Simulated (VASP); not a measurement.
Write the native input for VASP 6.6.1 that does the following.

- Task: relaxation of cell and atoms
- Functional: PBE
- Potentials or basis: VASP PAW PBE potentials, release 64 (Nb_sv, Te)
- Cutoff: 500 eV
- k mesh: 6 × 6 × 6
- Occupations: gaussian, width 0.1 eV
- Spin: no spin polarisation
- Dipole correction: no
- Further INCAR settings: ALGO = Normal; EDIFF = 1e-07; IBRION = 2; EDIFFG = -0.04; NSW = 90; ISIF = 3

The structure of Nb2Te lies in POSCAR:

```
Nb2Te
1.0
    0.0000000000      3.2209927611      3.2209927611
    3.2209927611      0.0000000000      3.2209927611
    3.2209927611      3.2209927611      0.0000000000
Nb Te
2 1
Direct
    0.2500000000      0.2500000000      0.2500000000
    0.7500000000      0.7500000000      0.7500000000
    0.0000000000      0.0000000000      0.0000000000
```

The cell was generated, and may not be a known phase.

One way to write it, as run:

INCAR

```
SYSTEM = Nb2Te
PREC = Accurate
ENCUT = 500
EDIFF = 1E-7
ISMEAR = 0
SIGMA = 0.1
LREAL = .FALSE.
LASPH = .TRUE.
NELM = 120
ALGO = Normal
ISIF = 3
LWAVE = .FALSE.
LCHARG = .FALSE.
GGA = PE
IBRION = 2
NSW = 90
EDIFFG = -0.04
GGA_COMPAT = .FALSE.
NELMIN = 4
```

KPOINTS

```
regular mesh
0
G
  6 6 6
  0 0 0
```

Potentials or basis: VASP PAW PBE potentials, release 64 (Nb_sv, Te).

Run with:

```bash
$ cat potpaw_PBE.64/Nb_sv/POTCAR potpaw_PBE.64/Te/POTCAR > POTCAR
$ mpirun -np 1 vasp_std > vasp.out
```

Results of the run:

```
Relaxed volume                        : 22.17 Å³/atom
Relaxed cell                          : a = 4.548 Å, b = 4.548 Å, c = 4.548 Å, α = 60.00°, β = 60.00°, γ = 60.00°
Space group after relaxing (to 0.1 Å) : Fm-3m (No. 225)
Energy gained by relaxing             : 0.2 meV/atom
Ionic steps                           : 3
Pressure after relaxing               : 0.0 GPa
```

Caveat: the highest band isn't always empty, so the run may have too few bands.

Run time: 84 s on 1 thread of Intel Xeon 8481C, with other jobs on the host, peak memory 0.22 GiB.

Refining the calculation:

There is a warning in the output of the VASP run above:

```
Your highest band is occupied at some k-points! Unless you are
performing a calculation for an insulator or semiconductor, without
unoccupied bands, you have included TOO FEW BANDS!! Please increase
the parameter NBANDS in file INCAR to ensure that the highest band
is unoccupied at all k-points. It is always recommended to include
a few unoccupied bands to accelerate the convergence of
molecular-dynamics runs (even for insulators or semiconductors),
since the presence of unoccupied bands improves wavefunction
prediction and helps to suppress 'band-crossings'.
```

With 20 bands the highest one wasn't always empty. A run without an empty band can't tell whether further states should be occupied, and if they should, its results are off.

So the calculation was run again with this line in the INCAR, and nothing else changed:

```
NBANDS = 28
```

The warning no longer appears.

|  | first run | second run |
| --- | --- | --- |
| relaxed volume per atom (Å³) | 22.17 | 22.17 |
| relaxed length of the first cell vector (Å) | 4.548 | 4.548 |

Here the values hardly move, which could only be known by checking.

Both runs used VASP 6.6.1, the later one in a build with local bug fixes. The second took 67 s on one core of an Intel Xeon Platinum 8259CL, on a shared host.
